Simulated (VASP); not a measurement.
## YAs4: relaxation of cell and atoms with PBE

Crystal: YAs4.

```
Y As
1.0
    -3.28927    3.28927    3.28927
     3.28927   -3.28927    3.28927
     3.28927    3.28927   -3.28927
Y As
1 4
Direct
  0.00000 0.00000 0.00000
  0.50000 0.50000 0.50000
  0.00000 0.00000 0.50000
  0.00000 0.50000 0.00000
  0.50000 0.00000 0.00000
```

```
Program                : VASP 6.6.1
Task                   : relaxation of cell and atoms
Functional             : PBE
Potentials or basis    : VASP PAW PBE potentials, release 64 (Y_sv, As)
Cutoff                 : 600 eV
k mesh                 : 4 × 4 × 4
Occupations            : gaussian, width 0.1 eV
Spin                   : no spin polarisation
Dipole correction      : no
Further INCAR settings : ALGO = Normal; EDIFF = 1e-06; IBRION = 2; EDIFFG = -0.04; NSW = 90; ISIF = 3
```

| Item | Value |
| --- | --- |
| Relaxed volume | 26.44 Å³/atom |
| Relaxed cell | a = 5.558 Å, b = 5.558 Å, c = 5.558 Å, α = 109.47°, β = 109.47°, γ = 109.47° |
| Space group after relaxing (to 0.05 Å) | Im-3m (No. 229) |
| Energy gained by relaxing | 24.1 meV/atom |
| Ionic steps | 3 |
| Pressure after relaxing | 0.0 GPa |

The path:
| step | energy change (eV) | largest force (eV/Å) | pressure (GPa) | volume (Å³) |
| --- | --- | --- | --- | --- |
| 1 | 0.0000 | 0.0000 | -3.56 | 142.35 |
| 2 | -0.1116 | 0.0000 | 1.13 | 129.71 |
| 3 | -0.1203 | 0.0000 | 0.01 | 132.20 |

Final structure:
```
Y As
1.0
    -3.20916    3.20916    3.20916
     3.20916   -3.20916    3.20916
     3.20916    3.20916   -3.20916
Y As
1 4
Direct
  0.00000 0.00000 0.00000
  0.50000 0.50000 0.50000
  0.00000 0.00000 0.50000
  0.00000 0.50000 0.00000
  0.50000 0.00000 0.00000
```

Levels at points of the mesh, in eV from the Fermi level:
```csv
k point,band 11,band 12,band 13,band 14,band 15,band 16,band 17,band 18,band 19
"(0.00, 0.00, 0.00)",-2.84,-2.79,-2.79,-2.79,1.08,1.08,1.75,1.75,1.75
"(0.50, 0.00, 0.00)",-2.34,-2.30,-1.79,-1.37,-1.25,-0.21,-0.03,0.10,2.30
"(0.50, 0.50, 0.50)",-4.60,-3.06,-3.06,-3.06,1.46,1.46,1.46,2.95,2.95
```

Run time: 81 s on 1 thread of Intel(R) Xeon(R) 6975P-C (Granite Rapids), with other jobs on the host, peak memory 0.35 GiB.

Caveat: the bands computed are all filled at some k points, so no gap is given.

A second look at the settings:

There is a warning in the output of the VASP run above:

```
Your highest band is occupied at some k-points! Unless you are
performing a calculation for an insulator or semiconductor, without
unoccupied bands, you have included TOO FEW BANDS!! Please increase
the parameter NBANDS in file INCAR to ensure that the highest band
is unoccupied at all k-points. It is always recommended to include
a few unoccupied bands to accelerate the convergence of
molecular-dynamics runs (even for insulators or semiconductors),
since the presence of unoccupied bands improves wavefunction
prediction and helps to suppress 'band-crossings'.
```

With 19 bands the highest one wasn't always empty. A run without an empty band can't tell whether further states should be occupied, and if they should, its results are off.

So the calculation was run again with this line in the INCAR, all else as before:

```
NBANDS = 27
```

The warning no longer appears.

|  | first run | second run |
| --- | --- | --- |
| energy per atom, σ → 0 (eV) | -5.0325 | -5.0412 |
| relaxed volume per atom (Å³) | 26.44 | 26.39 |
| relaxed length of the first cell vector (Å) | 5.558 | 5.555 |

With the change the energy per atom falls by 0.0087 eV. As far as this setting goes, the second run's values are the better ones. The other settings and the input cell are as before, and weren't tested.

Both runs used VASP 6.6.1, the later one in a build with local bug fixes that don't change this comparison. The second took 85 s on one core of an Intel Xeon 6975P-C, on a shared host.

The calculation was launched with:

```sh
cat potpaw_PBE.64/Y_sv/POTCAR potpaw_PBE.64/As/POTCAR > POTCAR
mpirun -np 1 vasp_std > vasp.out
```
